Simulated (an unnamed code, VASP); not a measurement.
# One calculation of Fe3Co2, two programs

```
Fe Co
1.0
     2.50722    0.00000    0.00000
    -1.25361    2.17132    0.00000
     0.00000    0.00000   21.26520
Fe Co
6 4
Direct
  0.33333 0.66667 0.00000
  0.33333 0.66667 0.19864
  0.33333 0.66667 0.39736
  0.33333 0.66667 0.60264
  0.33333 0.66667 0.80136
  0.66667 0.33333 0.50000
  0.66667 0.33333 0.09934
  0.66667 0.33333 0.29777
  0.66667 0.33333 0.70223
  0.66667 0.33333 0.90066
```

Alike in both runs: functional PBE; k mesh 6 × 6 × 1; occupations gaussian, width 0.1 eV; collinear spin.

The unnamed code relaxed the structure, and its values are those at the end. VASP's run is a single point on that final structure, the one shown.

```csv
,VASP,unnamed code
version,VASP 6.6.1,unnamed code
potentials or method,"VASP PAW PBE potentials, release 64 (Fe, Co), cutoff 520 eV","scalar-relativistic, plane waves, PAW"
valence electrons in the cell,84,164
```

The unnamed code gave:

| Quantity | Value |
| --- | --- |
| gap on the k mesh at the Fermi level (eV) | none |
| pressure (GPa) | 0.0 |
| rms of the force components (eV/Å) | 0.001 |
| net moment per atom (μB) | 2.22 |
| size of the moment on the site where the two differ most (μB) | 1.77 |

**Question.** What did VASP give for the same quantities?

**Answer.** gap on the k mesh at the Fermi level (eV): none; pressure (GPa): -0.4; rms of the force components (eV/Å): 0.007; net moment per atom (μB): 2.20; size of the moment on the site where the two differ most (μB): 1.69.

Site moments also hang on the region over which each program counts them. A gap of «none» marks a metal or a gap that the smearing closes. With one functional, cell and mesh, what is left measures potentials, basis and numerics. VASP's potentials hold 84 valence electrons a cell and the unnamed code's 164, so a difference there can come from the potentials and not from the codes.

The k mesh is coarse, so the values compare programs but aren't converged. Noted on VASP's run: too few bands were computed for a metal, which may touch its energy and stress.

How long it took:

- unnamed code: 79 s of wall time on 4 threads of an Intel Xeon at 2.7 GHz, started by `dft run input.yaml --threads 4 --pin off --max-ram 8192MiB --backend cpu --events-out ev --progress --plain --runs-dir out`.

Each time is that of a single run on a shared host, so it is rough. The unnamed code's time covers its whole relaxation, of 8 steps. The unnamed code was a development build.

Refining the calculation:

The output of the VASP run above holds a warning:

```
Your highest band is occupied at some k-points! Unless you are
performing a calculation for an insulator or semiconductor, without
unoccupied bands, you have included TOO FEW BANDS!! Please increase
the parameter NBANDS in file INCAR to ensure that the highest band
is unoccupied at all k-points. It is always recommended to include
a few unoccupied bands to accelerate the convergence of
molecular-dynamics runs (even for insulators or semiconductors),
since the presence of unoccupied bands improves wavefunction
prediction and helps to suppress 'band-crossings'.
```

With 57 bands the highest one wasn't always empty. A run without an empty band can't tell whether further states should be occupied, and if they should, its results are off.

The run was repeated with this line in the INCAR, and nothing else changed:

```
NBANDS = 80
```

The warning no longer appears.

|  | first run | second run |
| --- | --- | --- |
| energy per atom, σ → 0 (eV) | -7.6482 | -7.6538 |
| pressure (GPa) | -0.42 | -0.21 |
| size of the cell's net moment (μB) | 22.04 | 22.22 |

With the change the net moment rises by 0.18 μB and the energy per atom falls by 0.0056 eV. As far as this setting goes, the second run's values are the better ones. The other settings and the input cell are as before, and weren't tested.

Both runs used VASP 6.6.1, the later one in a build with local bug fixes that don't change this comparison.
